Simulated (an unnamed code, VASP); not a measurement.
## SnO2 in two plane-wave programs

Aim: how closely do two programs agree when they are given the same cell, functional and k mesh? The cell is taken from a series of runs on this material, whose earlier steps may have relaxed, scaled, displaced or heated it; both programs get it as it stands.

Calculated with the unnamed code; plane waves, with VASP 6.6.1 beside it; PBE.

## 1. Starting point

The cell holds 3 atoms: 1 Sn and 2 O. Its edges and angles: a = 3.389 Å, b = 3.268 Å, c = 28.308 Å, α = 90.0°, β = 90.0°, γ = 121.2°. Vacuum lies along c.

Structure file:

```xyz
3
Lattice="3.3886 0.0000 0.0000 -1.6943 2.7949 0.0000 0.0000 0.0000 28.3080" Properties=species:S:1:pos:R:3
Sn    0.0000    0.0000   10.0000
O     0.0000    1.8599   10.9772
O     1.6943    0.9350    9.0228
```

## 2. VASP: zone-centre phonons, PBE, pair 1

Second derivatives magnify differences that forces hide, and they need a tight electronic threshold.

Lines of VASP's logs that name or quote its potential files are left out.

Input file INCAR:

```
SYSTEM = SnO2
PREC = Accurate
ENCUT = 600
EDIFF = 1E-08
NELM = 120
ISMEAR = 0
SIGMA = 0.01
LREAL = .FALSE.
ALGO = Normal
GGA = PE
NBANDS = 19
LORBIT = 11
LWAVE = .FALSE.
LCHARG = .FALSE.
ISIF = 2
LDIPOL = .TRUE.
IDIPOL = 3
DIPOL = 0.5 0.5 0.353
LVHAR = .TRUE.
IBRION = 8
LASPH = .TRUE.
GGA_COMPAT = .FALSE.
EFERMI = MIDGAP
NELMDL = -8
KPAR = 2
```

Input file POSCAR:

```
SnO2
1.0
    3.3886408618      0.0000000000      0.0000000000
   -1.6943204309      2.7949038768      0.0000000000
    0.0000000000      0.0000000000     28.3080000000
Sn O
1 2
Direct
    0.0000000000      0.0000000000      0.3532570298
    0.3327333773      0.6654667546      0.3877774562
    0.6672666227      0.3345332454      0.3187366034
```

Input file KPOINTS:

```
Automatic mesh
0
Gamma
9 9 1
0 0 0
```

The projector-augmented-wave data sets are Sn_d and O (PBE family, release 64).

On the command line:

```bash
mpirun -np 2 vasp_std
```

Numbers of over 12 decimals in the logs are rounded to 6 here.

Log:

```text
[banner, memory and clock lines left out]
running    2 mpi-ranks, on    1 nodes
 distrk:  each k-point on    1 cores,    2 groups
 distr:  one band on    1 cores,    1 groups

 POSCAR found type information on POSCAR SnO
 POSCAR found :  2 types and       3 ions
 LDA part: xc-table for (Slater+PW92), standard interpolation
 POSCAR, INCAR and KPOINTS ok, starting setup
 FFT: planning ... GRIDC
 FFT: planning ... GRID_SOFT
 FFT: planning ... GRID
 WAVECAR not read
 entering main loop
       N       E                     dE             d eps       ncg     rms          rms(c)
DAV:   1     0.242618930929E+03    0.24262E+03   -0.12212E+04  1102   0.122E+03
DAV:   2     0.179546165996E+02   -0.22466E+03   -0.21587E+03  1279   0.272E+02
DAV:   3    -0.202457875183E+02   -0.38200E+02   -0.38090E+02  1248   0.132E+02
DAV:   4    -0.211754198865E+02   -0.92963E+00   -0.92902E+00  1328   0.244E+01
DAV:   5    -0.211860168692E+02   -0.10597E-01   -0.10596E-01  1271   0.271E+00
DAV:   6    -0.211864321036E+02   -0.41523E-03   -0.41523E-03  1343   0.506E-01
DAV:   7    -0.211864525319E+02   -0.20428E-04   -0.20428E-04  1402   0.904E-02
DAV:   8    -0.211864528201E+02   -0.28821E-06   -0.28817E-06  1343   0.850E-03    0.107E+01
DAV:   9    -0.181445011743E+02    0.30420E+01   -0.14741E+01  1529   0.615E+01    0.440E+00
DAV:  10    -0.181405730380E+02    0.39281E-02   -0.81450E-01   994   0.698E+00    0.226E+00
DAV:  11    -0.181177625197E+02    0.22811E-01   -0.98364E-02  1175   0.314E+00    0.710E-01
DAV:  12    -0.181145629862E+02    0.31995E-02   -0.17581E-02  1466   0.191E+00    0.110E-01
DAV:  13    -0.181152061163E+02   -0.64313E-03   -0.23394E-03  1142   0.464E-01    0.412E-02
DAV:  14    -0.181152644832E+02   -0.58367E-04   -0.19555E-04  1392   0.138E-01    0.185E-02
[...]
DAV:  20    -0.181156231229E+02   -0.18387E-04   -0.44955E-07  1213   0.250E-03    0.102E-03
DAV:  21    -0.181156333082E+02   -0.10185E-04   -0.55776E-07  1243   0.463E-03    0.578E-04
DAV:  22    -0.181156350266E+02   -0.17184E-05   -0.17658E-08  1202   0.176E-03    0.335E-04
DAV:  23    -0.181156362864E+02   -0.12598E-05   -0.12116E-08   962   0.582E-04    0.729E-05
DAV:  24    -0.181156369049E+02   -0.61846E-06   -0.54825E-09  1011   0.411E-04    0.132E-04
DAV:  25    -0.181156371297E+02   -0.22482E-06   -0.22665E-09   998   0.272E-04    0.484E-05
DAV:  26    -0.181156371493E+02   -0.19572E-07   -0.78980E-11  1099   0.112E-04    0.822E-06
DAV:  27    -0.181156371570E+02   -0.77125E-08    0.85773E-11   899   0.514E-05
   1 F= -.18115637E+02 E0= -.18115637E+02  d E =0.000000E+00
 Linear response reoptimize wavefunctions to high precision
DAV:   1    -0.181156371626E+02   -0.56320E-08    0.11457E-10   967   0.395E-05
DAV:   2    -0.181156371627E+02   -0.52751E-10    0.12682E-10   974   0.148E-05
 Linear response DOF=           6
 Linear response progress:
  Degree of freedom:   1/  6
       N       E                     dE             d eps       ncg     rms          rms(c)
RMM:   1    -0.201515358770E+00   -0.20152E+00    0.17663E+00  1216   0.172E+01
RMM:   2    -0.207662869294E+00   -0.61475E-02   -0.18915E-02  1744   0.111E+00    0.976E-02
RMM:   3    -0.207306167413E+00    0.35670E-03   -0.15410E-03  1785   0.270E-01    0.548E-02
RMM:   4    -0.206799208721E+00    0.50696E-03   -0.16213E-04  1815   0.951E-02    0.276E-02
RMM:   5    -0.206602852405E+00    0.19636E-03   -0.34817E-05  1877   0.429E-02    0.698E-03
RMM:   6    -0.206582932527E+00    0.19920E-04   -0.48920E-06  2021   0.163E-02    0.179E-03
RMM:   7    -0.206595028383E+00   -0.12096E-04   -0.81017E-07  2057   0.562E-03    0.379E-04
RMM:   8    -0.206596754873E+00   -0.17265E-05   -0.16793E-07  2034   0.210E-03    0.184E-04
RMM:   9    -0.206597932729E+00   -0.11779E-05    0.37920E-07  2029   0.918E-04    0.568E-05
RMM:  10    -0.206598248689E+00   -0.31596E-06    0.27733E-07  2105   0.432E-04    0.103E-05
RMM:  11    -0.206598298268E+00   -0.49579E-07    0.40692E-07  2137   0.222E-04    0.363E-06
RMM:  12    -0.206598322026E+00   -0.23758E-07    0.36058E-07  2110   0.128E-04    0.162E-06
RMM:  13    -0.206598326528E+00   -0.45015E-08    0.24515E-07  2051   0.812E-05    0.995E-07
RMM:  14    -0.206598327894E+00   -0.13659E-08    0.15318E-07  1949   0.561E-05    0.108E-06
RMM:  15    -0.206598332516E+00   -0.46227E-08    0.10440E-07  1853   0.418E-05    0.290E-07
RMM:  16    -0.206598331530E+00    0.98692E-09    0.55904E-08  1694   0.329E-05    0.368E-07
 first order change of Fermi-energy  -0.28288E-04
 force on displaced ion       1 direction 1 :  -9.709   0.000   0.000
 Linear response progress:
  Degree of freedom:   2/  6
       N       E                     dE             d eps       ncg     rms          rms(c)
RMM:   1    -0.200919388251E+00   -0.20092E+00    0.17693E+00  1211   0.171E+01
RMM:   2    -0.207277408887E+00   -0.63580E-02   -0.19139E-02  1739   0.112E+00    0.102E-01
RMM:   3    -0.206941483960E+00    0.33592E-03   -0.15774E-03  1779   0.279E-01    0.580E-02
RMM:   4    -0.206555203172E+00    0.38628E-03   -0.18693E-04  1853   0.105E-01    0.359E-02
RMM:   5    -0.206394250341E+00    0.16095E-03   -0.46472E-05  1920   0.501E-02    0.214E-02
RMM:   6    -0.206285659941E+00    0.10859E-03   -0.10090E-05  1941   0.256E-02    0.374E-03
RMM:   7    -0.206290908326E+00   -0.52484E-05   -0.12956E-06  2097   0.809E-03    0.821E-04
[...]
RMM:  10    -0.227571178066E+00   -0.58064E-04   -0.18656E-05  1854   0.111E-02    0.105E-03
RMM:  11    -0.227582438870E+00   -0.11261E-04   -0.72754E-06  1904   0.632E-03    0.865E-04
RMM:  12    -0.227580056416E+00    0.23825E-05   -0.75379E-07  1944   0.252E-03    0.490E-04
RMM:  13    -0.227572006872E+00    0.80495E-05   -0.14850E-06  1989   0.189E-03    0.189E-04
RMM:  14    -0.227565670940E+00    0.63359E-05   -0.48608E-07  1988   0.748E-04    0.125E-04
[...]
RMM:  18    -0.227556790776E+00    0.13416E-06    0.15265E-07  2011   0.812E-05    0.653E-06
RMM:  19    -0.227556635939E+00    0.15484E-06   -0.13403E-07  1870   0.896E-05    0.550E-06
RMM:  20    -0.227556601987E+00    0.33951E-07    0.12729E-07  1980   0.420E-05    0.144E-06
RMM:  21    -0.227556622313E+00   -0.20326E-07   -0.52704E-08  1845   0.320E-05    0.805E-07
RMM:  22    -0.227556650195E+00   -0.27882E-07   -0.53624E-08  1908   0.271E-05    0.103E-06
RMM:  23    -0.227556700638E+00   -0.50443E-07   -0.27055E-08  1835   0.260E-05    0.358E-07
RMM:  24    -0.227556718593E+00   -0.17954E-07   -0.38644E-08  1914   0.242E-05    0.162E-07
RMM:  25    -0.227556724889E+00   -0.62967E-08   -0.82355E-09  1834   0.241E-05    0.488E-08
 first order change of Fermi-energy   0.26486E+00
 force on displaced ion       1 direction 3 :   0.000  -2.281 -17.479
 Linear response progress:
  Degree of freedom:   4/  6
       N       E                     dE             d eps       ncg     rms          rms(c)
RMM:   1    -0.369826310217E+00   -0.36983E+00    0.25525E-01  3342   0.391E+00
RMM:   2    -0.356497501342E+00    0.13329E-01   -0.10460E-02  2651   0.110E+00    0.150E-01
RMM:   3    -0.358328502931E+00   -0.18310E-02   -0.14875E-03  2794   0.298E-01    0.816E-02
RMM:   4    -0.359875216471E+00   -0.15467E-02   -0.52339E-04  2705   0.170E-01    0.170E-02
RMM:   5    -0.359844541395E+00    0.30675E-04   -0.41215E-05  3048   0.441E-02    0.769E-03
RMM:   6    -0.359751738788E+00    0.92803E-04   -0.84859E-06  3123   0.186E-02    0.181E-03
RMM:   7    -0.359772629120E+00   -0.20890E-04   -0.74703E-07  3185   0.563E-03    0.866E-04
RMM:   8    -0.359767401817E+00    0.52273E-05   -0.20580E-07  3201   0.231E-03    0.202E-04
RMM:   9    -0.359767582656E+00   -0.18084E-06   -0.29429E-08  3314   0.782E-04    0.111E-04
RMM:  10    -0.359768904170E+00   -0.13215E-05   -0.17982E-08  3219   0.325E-04    0.198E-05
RMM:  11    -0.359768947260E+00   -0.43089E-07    0.22121E-08  3335   0.119E-04    0.684E-06
RMM:  12    -0.359768985904E+00   -0.38645E-07   -0.44142E-09  3360   0.526E-05    0.325E-06
RMM:  13    -0.359768980793E+00    0.51111E-08    0.18292E-08  3336   0.292E-05    0.817E-07
 first order change of Fermi-energy   0.19997E-03
 force on displaced ion       2 direction 1 :  -7.433  -0.006   0.000
 Linear response progress:
  Degree of freedom:   5/  6
       N       E                     dE             d eps       ncg     rms          rms(c)
RMM:   1    -0.369690331647E+00   -0.36969E+00    0.24948E-01  2046   0.401E+00
RMM:   2    -0.355548849409E+00    0.14141E-01   -0.11014E-02  1612   0.111E+00    0.157E-01
RMM:   3    -0.357498521040E+00   -0.19497E-02   -0.15335E-03  1736   0.297E-01    0.854E-02
RMM:   4    -0.358983568248E+00   -0.14850E-02   -0.47959E-04  1745   0.158E-01    0.233E-02
RMM:   5    -0.359060457279E+00   -0.76889E-04   -0.38738E-05  1921   0.430E-02    0.124E-02
RMM:   6    -0.358975595419E+00    0.84862E-04   -0.83891E-06  1889   0.189E-02    0.211E-03
RMM:   7    -0.358968639988E+00    0.69554E-05   -0.51701E-07  1975   0.535E-03    0.106E-03
RMM:   8    -0.358976996497E+00   -0.83565E-05   -0.14286E-07  1927   0.223E-03    0.330E-04
RMM:   9    -0.358975372345E+00    0.16242E-05   -0.17319E-08  1947   0.815E-04    0.747E-05
RMM:  10    -0.358976461394E+00   -0.10890E-05   -0.34860E-08  1953   0.299E-04    0.251E-05
RMM:  11    -0.358976400070E+00    0.61324E-07   -0.14468E-08  1997   0.125E-04    0.968E-06
RMM:  12    -0.358976510699E+00   -0.11063E-06   -0.11668E-08  1987   0.629E-05    0.678E-06
RMM:  13    -0.358976463776E+00    0.46923E-07    0.23828E-08  1964   0.533E-05    0.403E-06
RMM:  14    -0.358976422410E+00    0.41366E-07    0.73948E-08  1991   0.339E-05    0.202E-06
RMM:  15    -0.358976417579E+00    0.48311E-08   -0.46990E-09  1985   0.232E-05    0.922E-07
 first order change of Fermi-energy   0.42785E-01
 force on displaced ion       2 direction 2 :  -0.000  -9.248  -0.925
 Linear response progress:
  Degree of freedom:   6/  6
       N       E                     dE             d eps       ncg     rms          rms(c)
RMM:   1    -0.405564747380E+00   -0.40556E+00    0.20446E-01  2162   0.412E+00
RMM:   2    -0.386031465049E+00    0.19533E-01   -0.19248E-02  1857   0.102E+00    0.251E-01
RMM:   3    -0.386615367656E+00   -0.58390E-03   -0.65023E-03  1790   0.443E-01    0.152E-01
[... 3 lines left out ...]
RMM:   7    -0.387344006997E+00    0.41669E-04   -0.31143E-06  1791   0.121E-02    0.254E-03
RMM:   8    -0.387354859663E+00   -0.10853E-04   -0.81801E-07  1894   0.530E-03    0.116E-03
RMM:   9    -0.387376161015E+00   -0.21301E-04   -0.17381E-06  1837   0.457E-03    0.619E-04
RMM:  10    -0.387380928874E+00   -0.47679E-05   -0.44456E-07  1948   0.205E-03    0.458E-04
RMM:  11    -0.387380943382E+00   -0.14507E-07   -0.51243E-07  1911   0.168E-03    0.182E-04
RMM:  12    -0.387378485810E+00    0.24576E-05   -0.85489E-07  1899   0.791E-04    0.151E-04
RMM:  13    -0.387375276395E+00    0.32094E-05   -0.13858E-07  2025   0.647E-04    0.630E-05
RMM:  14    -0.387372651127E+00    0.26253E-05   -0.10629E-07  1871   0.333E-04    0.345E-05
RMM:  15    -0.387371113583E+00    0.15375E-05   -0.10638E-07  1930   0.180E-04    0.187E-05
RMM:  16    -0.387369937129E+00    0.11765E-05    0.80060E-08  1817   0.153E-04    0.930E-06
RMM:  17    -0.387369477749E+00    0.45938E-06   -0.49048E-09  1998   0.836E-05    0.516E-06
RMM:  18    -0.387369288008E+00    0.18974E-06    0.55672E-08  1943   0.577E-05    0.284E-06
RMM:  19    -0.387369295740E+00   -0.77320E-08   -0.25316E-08  1967   0.464E-05    0.178E-06
 first order change of Fermi-energy  -0.15495E+01
 force on displaced ion       2 direction 3 :   0.000  -0.970 -12.825
 Linear response finished
```

From OUTCAR (step 2):

```text
ion  position               nearest neighbor table
   1  0.000  0.000  0.353-   2 2.10   3 2.10   3 2.17   2 2.17   2 2.17   3 2.17
   2  0.333  0.665  0.388-   1 2.10   1 2.17   1 2.17
   3  0.667  0.335  0.319-   1 2.10   1 2.17   1 2.17

  LATTYP: Found a base centered orthorhombic cell.
 ALAT       =     3.3886408618
 B/A-ratio  =     1.6495721977
 C/A-ratio  =     8.3537917279

 Subroutine GETGRP returns: Found  4 space group operations
 (whereof  2 operations were pure point group operations)

The static configuration has the point symmetry C_1h.
 The point group associated with its full space group is C_2h.

 Found     25 irreducible k-points:

   k-points           NKPTS =     25   k-points in BZ     NKDIM =     25   number of bands    NBANDS=     19

   dimension x,y,z NGX =    28 NGY =   28 NGZ =  240
   dimension x,y,z NGXF=    56 NGYF=   56 NGZF=  480

   ENCUT  =  600.0 eV  44.10 Ry    6.64 a.u.   6.77  6.53 56.54*2*pi/ulx,y,z

   NELECT =      26.0000    total number of electrons

 k-points in reciprocal lattice and weights: Automatic mesh
   0.00000000  0.00000000  0.00000000       0.012
   0.11111111  0.00000000  0.00000000       0.049
   0.22222222 -0.00000000  0.00000000       0.049
   0.33333333  0.00000000  0.00000000       0.049
   0.44444444 -0.00000000  0.00000000       0.049
   0.00000000  0.11111111  0.00000000       0.025
   0.11111111  0.11111111  0.00000000       0.049
   0.22222222  0.11111111  0.00000000       0.049
   0.33333333  0.11111111  0.00000000       0.049
[...]
0.00000000  0.44444444  0.00000000       0.025
   0.11111111  0.44444444  0.00000000       0.025

 dipolmoment           0.000000      0.000000      0.000000 electrons x Angstroem

 average (electrostatic) potential at core
       1-111.5118       2 -79.6350       3 -79.6350

  Total       -3.0073143     -0.8174971      0.0064240      0.0000000      0.0210335      0.0000000
  in kB      -17.9716436     -4.8853445      0.0383899      0.0000000      0.1256955      0.0000000
  external PRESSURE =      -7.6061994 kB  Pullay stress =       0.0000000 kB

  energy-cutoff  :      600.00
  volume of cell :      268.10
      direct lattice vectors                 reciprocal lattice vectors
     3.388640862  0.000000000  0.000000000     0.295103565  0.178897029  0.000000000
    -1.694320431  2.794903877  0.000000000     0.000000000  0.357794058  0.000000000
     0.000000000  0.000000000 28.308000000     0.000000000  0.000000000  0.035325703

 POSITION                                       TOTAL-FORCE (eV/Angst)
 -----------------------------------------------------------------------------------
      0.00000      0.00000     10.00000         0.000000      0.000000     -0.000000
      0.00000      1.85992     10.97720         0.000000      0.010584      0.046200
      1.69432      0.93499      9.02280         0.000000     -0.010584     -0.046200
 -----------------------------------------------------------------------------------
    total drift:                                0.000000     -0.000004      0.000050

 Eigenvectors and eigenvalues of the dynamical matrix
 ----------------------------------------------------

   1 f  =   15.777378 THz    99.132187 2PiTHz  526.276670 cm-1    65.249962 meV
             X         Y         Z           dx          dy          dz
      0.000000  0.000000 10.000000     0.000000   -0.097165   -0.383008
      0.000000  1.859916 10.977204    -0.000000    0.132221    0.635963
      1.694320  0.934988  9.022796     0.000000    0.132221    0.635963

   2 f  =   13.825267 THz    86.866716 2PiTHz  461.161276 cm-1    57.176685 meV
             X         Y         Z           dx          dy          dz
      0.000000  0.000000 10.000000     0.000000   -0.000000    0.000000
      0.000000  1.859916 10.977204    -0.000000    0.352335    0.613074
      1.694320  0.934988  9.022796    -0.000000   -0.352335   -0.613074

   3 f  =   12.977155 THz    81.537870 2PiTHz  432.871300 cm-1    53.669177 meV
             X         Y         Z           dx          dy          dz
      0.000000  0.000000 10.000000     0.000000   -0.000000   -0.000000
      0.000000  1.859916 10.977204     0.000000    0.613074   -0.352335
      1.694320  0.934988  9.022796    -0.000000   -0.613074    0.352335

   4 f  =   12.372679 THz    77.739837 2PiTHz  412.708160 cm-1    51.169267 meV
             X         Y         Z           dx          dy          dz
      0.000000  0.000000 10.000000     0.000000   -0.000000   -0.000000
      0.000000  1.859916 10.977204     0.707107   -0.000000    0.000000
      1.694320  0.934988  9.022796    -0.707107    0.000000   -0.000000

   5 f  =   11.513946 THz    72.344259 2PiTHz  384.063913 cm-1    47.617835 meV
             X         Y         Z           dx          dy          dz
      0.000000  0.000000 10.000000     0.000000    0.450418   -0.073816
      0.000000  1.859916 10.977204    -0.000000   -0.613446    0.139721
      1.694320  0.934988  9.022796    -0.000000   -0.613446    0.139721

   6 f  =    9.693870 THz    60.908381 2PiTHz  323.352696 cm-1    40.090607 meV
             X         Y         Z           dx          dy          dz
      0.000000  0.000000 10.000000     0.461199    0.000000   -0.000000
      0.000000  1.859916 10.977204    -0.627413    0.000000    0.000000
      1.694320  0.934988  9.022796    -0.627413    0.000000   -0.000000

   7 f/i=    0.000212 THz     0.001332 2PiTHz    0.007071 cm-1     0.000877 meV
             X         Y         Z           dx          dy          dz
      0.000000  0.000000 10.000000    -0.000000    0.887500    0.000821
      0.000000  1.859916 10.977204    -0.000000    0.325840    0.000301
      1.694320  0.934988  9.022796    -0.000000    0.325840    0.000301

   8 f/i=    0.004462 THz     0.028038 2PiTHz    0.148851 cm-1     0.018455 meV
             X         Y         Z           dx          dy          dz
      0.000000  0.000000 10.000000     0.887296    0.000000    0.000000
      0.000000  1.859916 10.977204     0.326117    0.000000    0.000000
      1.694320  0.934988  9.022796     0.326117    0.000000    0.000000

   9 f/i=    1.215522 THz     7.637348 2PiTHz   40.545439 cm-1     5.026992 meV
             X         Y         Z           dx          dy          dz
      0.000000  0.000000 10.000000    -0.000000   -0.005100    0.920791
      0.000000  1.859916 10.977204    -0.000000    0.005531    0.275733
      1.694320  0.934988  9.022796    -0.000000    0.005531    0.275733

 ELASTIC MODULI CONTR FROM IONIC RELAXATION (kBar)
 Direction    XX          YY          ZZ          XY          YZ          ZX
 --------------------------------------------------------------------------------
 XX        -126.4241   -137.8881   -161.4869     -0.0000    -23.6171     -0.0000
 YY        -137.8881   -150.4473   -176.6116     -0.0000    -23.0389     -0.0000
 ZZ        -161.4869   -176.6116   -210.4357     -0.0000     -6.6473     -0.0000
 XY          -0.0000     -0.0000     -0.0000     -2.5257      0.0000    -16.6914
 YZ         -23.6171    -23.0389     -6.6473      0.0000   -137.3361      0.0000
 ZX          -0.0000     -0.0000     -0.0000    -16.6914      0.0000   -110.3053
 --------------------------------------------------------------------------------

 vacuum level on the upper side and lower side of the slab         1.857         1.857
```

The gap is read on the k-mesh alone, so it is an upper bound where the band edges lie off the mesh. Energies printed during the response cycles are not total energies of the cell.

## A fault in the set-up: the dipole correction in a response run

The input of VASP's phonon run in step 2 combines linear response (IBRION = 8) with the dipole correction (LDIPOL). VASP doesn't warn of that, but in this version the combination can spoil the modes that move atoms along the normal. The modes show it: a free slab can be moved in any direction at no cost, so three of them must be zero, yet only two lie within 10 cm⁻¹ of zero.

The rerun leaves the dipole correction out. Changes to INCAR:

```diff
-LDIPOL = .TRUE.
-IDIPOL = 3
-DIPOL = 0.5 0.5 0.353
-LVHAR = .TRUE.
-KPAR = 2
+KPAR = 8
```

KPAR shares the k points among the ranks. The runs side by side:

| run | LDIPOL |
| --- | --- |
| first run | on |
| rerun | off |
| finite displacements | on |

The modes in cm⁻¹, with imaginary ones negative and each column sorted, so that a row need not be the same vibration throughout:

| no. | first run | rerun | finite displacements |
| --- | --- | --- | --- |
| 1 | -40.5 | -0.2 | -0.1 |
| 2 | -0.1 | -0.1 | 0.0 |
| 3 | 0.0 | 0.0 | 0.0 |
| 4 | 323.4 | 323.3 | 323.5 |
| 5 | 384.1 | 381.9 | 382.5 |
| 6 | 412.7 | 412.7 | 412.9 |
| 7 | 432.9 | 432.5 | 432.7 |
| 8 | 461.2 | 459.9 | 459.8 |
| 9 | 526.3 | 497.1 | 501.0 |

Finite displacements (IBRION = 6) are an independent check, and do work with the dipole correction. Row by row, the rerun and that check differ by at most 4.0 cm⁻¹. Differences are taken before rounding. The first run was on 2 MPI ranks of Intel Xeon Platinum 8488C (Sapphire Rapids), shared host. The new runs used another build of VASP 6.6.1, on 8 MPI ranks of AMD EPYC (Zen 4) in a virtual machine, shared host.

Row by row, the first run and the rerun differ most at no. 1 (-40.5 against -0.2 cm⁻¹) and no. 9 (526.3 against 497.1 cm⁻¹). The new values replace the first ones. The other numbers above are still those of the first settings.

(Continued in part 2 of 3.)

[Lines on the potential files, build, host, timing and source positions are cut from VASP's logs without a mark.]

[Logs are printed without paths, hosts, clocks, repeated set-up lines and the standing remarks that a program may print on its own settings, such as how far it seeks lower states.]

[Hosts, paths, dates, database ids (printed as entryN), source tags and the programs' standing remarks are cut or masked in the printed files.]

[VASP runs that did not converge can be left out without a line of their own.]
